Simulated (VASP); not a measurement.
## Ba3Mg: relaxation of cell and atoms with PBE

The system is Ba3Mg.

```
CELL_PARAMETERS angstrom
5.04822 0.00000 0.00000
0.00000 5.04822 0.00000
0.00000 0.00000 5.04822
ATOMIC_POSITIONS crystal
Ba 0.00000 0.50000 0.50000
Ba 0.50000 0.00000 0.50000
Ba 0.50000 0.50000 0.00000
Mg 0.00000 0.00000 0.00000
```

| Item | Value |
| --- | --- |
| Program | VASP 6.6.1 |
| Task | relaxation of cell and atoms |
| Functional | PBE |
| Potentials or basis | VASP PAW PBE potentials, release 64 (Ba_sv, Mg_sv) |
| Cutoff | 600 eV |
| k mesh | 4 × 4 × 4 |
| Occupations | gaussian, width 0.1 eV |
| Spin | no spin polarisation |
| Dipole correction | no |
| Further INCAR settings | ALGO = Normal; EDIFF = 1e-07; IBRION = 2; EDIFFG = -0.04; NSW = 90; ISIF = 3 |

* Relaxed volume: 46.68 Å³/atom
* Relaxed cell: a = 5.716 Å, b = 5.716 Å, c = 5.716 Å, α = 90.00°, β = 90.00°, γ = 90.00°
* Space group after relaxing (to 0.1 Å): Pm-3m (No. 221)
* Energy gained by relaxing: 428.5 meV/atom
* Ionic steps: 4
* Pressure after relaxing: 0.0 GPa
* Band gap on the k mesh: zero (bands 20 and 21 overlap by 0.35 eV)

The path:
| step | energy change (eV) | largest force (eV/Å) | pressure (GPa) | volume (Å³) |
| --- | --- | --- | --- | --- |
| 1 | 0.0000 | 0.0000 | 11.09 | 128.65 |
| 2 | -1.6491 | 0.0000 | 1.71 | 174.73 |
| 3 | -1.6863 | 0.0000 | -1.06 | 195.32 |
| 4 | -1.7140 | 0.0000 | 0.05 | 186.71 |

Final structure:
```yaml
crystal:
  lattice:
    - [5.71552, 0.00000, 0.00000]
    - [0.00000, 5.71552, 0.00000]
    - [0.00000, 0.00000, 5.71552]
  atoms:
    - { symbol: Ba, position: [0.00000, 0.50000, 0.50000] }
    - { symbol: Ba, position: [0.50000, 0.00000, 0.50000] }
    - { symbol: Ba, position: [0.50000, 0.50000, 0.00000] }
    - { symbol: Mg, position: [0.00000, 0.00000, 0.00000] }
```

Levels at points of the mesh, in eV from the Fermi level:
```tsv
k point	band 16	band 17	band 18	band 19	band 20	band 21	band 22	band 23	band 24
(0.00, 0.00, 0.00)	-13.50	-3.61	-1.66	-0.28	-0.28	0.04	0.04	0.04	1.69
(0.50, 0.00, 0.00)	-13.58	-2.51	-1.73	-0.55	0.19	0.19	0.45	0.94	1.74
(0.50, 0.50, 0.00)	-13.49	-2.13	-0.81	-0.81	-0.17	0.26	0.83	0.83	1.04
(0.50, 0.50, 0.50)	-13.49	-2.66	-0.57	-0.57	-0.57	0.70	0.70	0.70	1.90
```

It took 78 s on 1 thread of Intel(R) Xeon(R) 6975P-C (Granite Rapids), with other jobs on the host, peak memory 0.26 GiB.

Caveat: the cutoff is under 1.25 times the usual one of these potentials, so pressure, stress and relaxed cells hold a basis-set (Pulay) error; the volume moved by over 15 % at a fixed basis, so the end points are rough; spin-orbit coupling is left out, which moves the levels of the heavy elements.

Follow-up:

A setting needs another look in the VASP run above. ENCUT = 600 eV leaves little margin over the default cutoff (ENMAX) of the Mg_sv potential. An incomplete basis shows most in the stress, where it acts as a false pressure (Pulay stress), and so also in a relaxed cell. The usual choice for stresses is about 1.3 times the largest ENMAX.

So the calculation was run again with this line in the INCAR, and nothing else changed:

```
ENCUT = 650
```

|  | first run | second run |
| --- | --- | --- |
| relaxed volume per atom (Å³) | 46.68 | 48.64 |
| relaxed length of the first cell vector (Å) | 5.716 | 5.795 |

With the change the relaxed volume per atom grows by 1.96 Å³ (4.2 %). As far as this setting goes, the second run's values are the better ones. But the second run ends far from its input cell, whose plane waves it kept, so it should be relaxed again from there. The other settings and the input cell are as before, and weren't tested.

Both runs used VASP 6.6.1, the later one in a build with local bug fixes that don't change this comparison. The second took 109 s on one core of an Intel Xeon Platinum 8375C, on a shared host.

Launch command:

```sh
cat potpaw_PBE.64/Ba_sv/POTCAR potpaw_PBE.64/Mg_sv/POTCAR > POTCAR
mpirun -np 1 vasp_std > vasp.out
```
